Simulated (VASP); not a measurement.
Wanted: the native input for a VASP 6.6.1 run.

```yaml
Task: relaxation of cell and atoms
Functional: PBE
Potentials_or_basis: VASP PAW PBE potentials, release 64 (Ga_d, Sn_d, O)
Cutoff: 520 eV
k_mesh: 6 × 6 × 3
Occupations: gaussian, width 0.15 eV
Spin: no spin polarisation
Further_INCAR_settings: PREC = Normal; LREAL = Auto; ALGO = Fast; EDIFF = 1e-05; ISYM = 0; IBRION = 2; EDIFFG = -0.03; NSW = 110; ISIF = 3
```

The structure of Ga2SnO lies in POSCAR:

```
Ga2SnO
1.0
    4.0038789400      0.0029275500      0.0527046800
    0.0029275500      4.0759771000     -0.0649516700
    0.1411855500     -0.1739928500     10.4147606900
Ga Sn O
4 2 2
Direct
    0.0203367300      0.4958935500      0.5822751100
    0.5133214800      0.0148326000      0.4120755800
    0.5006046100      0.9959079800      0.9030247200
    0.9475307400      0.4440606500      0.1083646000
    0.0108132000      0.4852225300      0.8500626100
    0.4582938400      0.9864003400      0.1566451100
    0.0230381200      0.9947193700      0.4914798200
    0.4696239500      0.4845682000      0.5026023600
```

The cell was built by a generator and needn't be a form met in nature.

The input as run:

INCAR

```
PREC = Normal
ENCUT = 520
EDIFF = 1E-5
ISMEAR = 0
SIGMA = 0.15
LREAL = Auto
LASPH = T
NELM = 80
ALGO = Fast
ISIF = 3
LWAVE = F
LCHARG = F
GGA = PE
IBRION = 2
NSW = 110
EDIFFG = -0.03
ISYM = 0
KPAR = 4
```

KPOINTS

```
regular mesh
0
Gamma
  6 6 3
```

Potentials or basis: VASP PAW PBE potentials, release 64 (Ga_d, Sn_d, O).

Command:

```console
$ cat potpaw_PBE.64/Ga_d/POTCAR potpaw_PBE.64/Sn_d/POTCAR potpaw_PBE.64/O/POTCAR > POTCAR
$ mpirun -np 4 vasp_std > vasp.out
```

It gave:

```json
{
 "Relaxed volume": "19.46 Å³/atom",
 "Relaxed cell": "a = 3.871 Å, b = 3.871 Å, c = 10.390 Å, α = 90.06°, β = 90.11°, γ = 89.98°",
 "Space group after relaxing (to 0.05 Å)": "P1 (No. 1)",
 "Energy gained by relaxing": "108.0 meV/atom",
 "Ionic steps": "30",
 "Pressure after relaxing": "0.0 GPa",
 "Largest force after relaxing": "0.027 eV/Å",
 "Band gap on the k mesh": "none (metal or under the smearing width)"
}
```

Run time: 8.2 min on 4 MPI ranks on Intel(R) Xeon(R) 6975P-C (Granite Rapids), on a shared host, peak memory 0.41 GiB a rank.

A closer look at the VASP input:

There is a warning in the output of the VASP run above:

```
You have a (more or less) 'small supercell' and for smaller cells
it is recommended to use the reciprocal-space projection scheme!
The real-space optimization is not efficient for small cells and it
is also less accurate ...
Therefore, set LREAL=.FALSE. in the INCAR file.
```

LREAL = Auto evaluates the projectors on a real-space grid. That approximation is meant to save time in large cells, and LREAL = .FALSE. avoids its error.

So the calculation was run again with this line in the INCAR, all else as before:

```
LREAL = .FALSE.
```

The warning no longer appears.

|  | first run | second run |
| --- | --- | --- |
| relaxed volume per atom (Å³) | 19.46 | 19.50 |
| relaxed length of the first cell vector (Å) | 3.871 | 3.875 |
| relaxed length of the second cell vector (Å) | 3.871 | 3.870 |
| relaxed length of the third cell vector (Å) | 10.390 | 10.402 |

Here the values hardly move, which could only be known by checking.

Both runs used VASP 6.6.1, the later one in a build with local bug fixes. The second took 45 min on one core of an Intel Xeon Platinum 8375C, on a shared host.
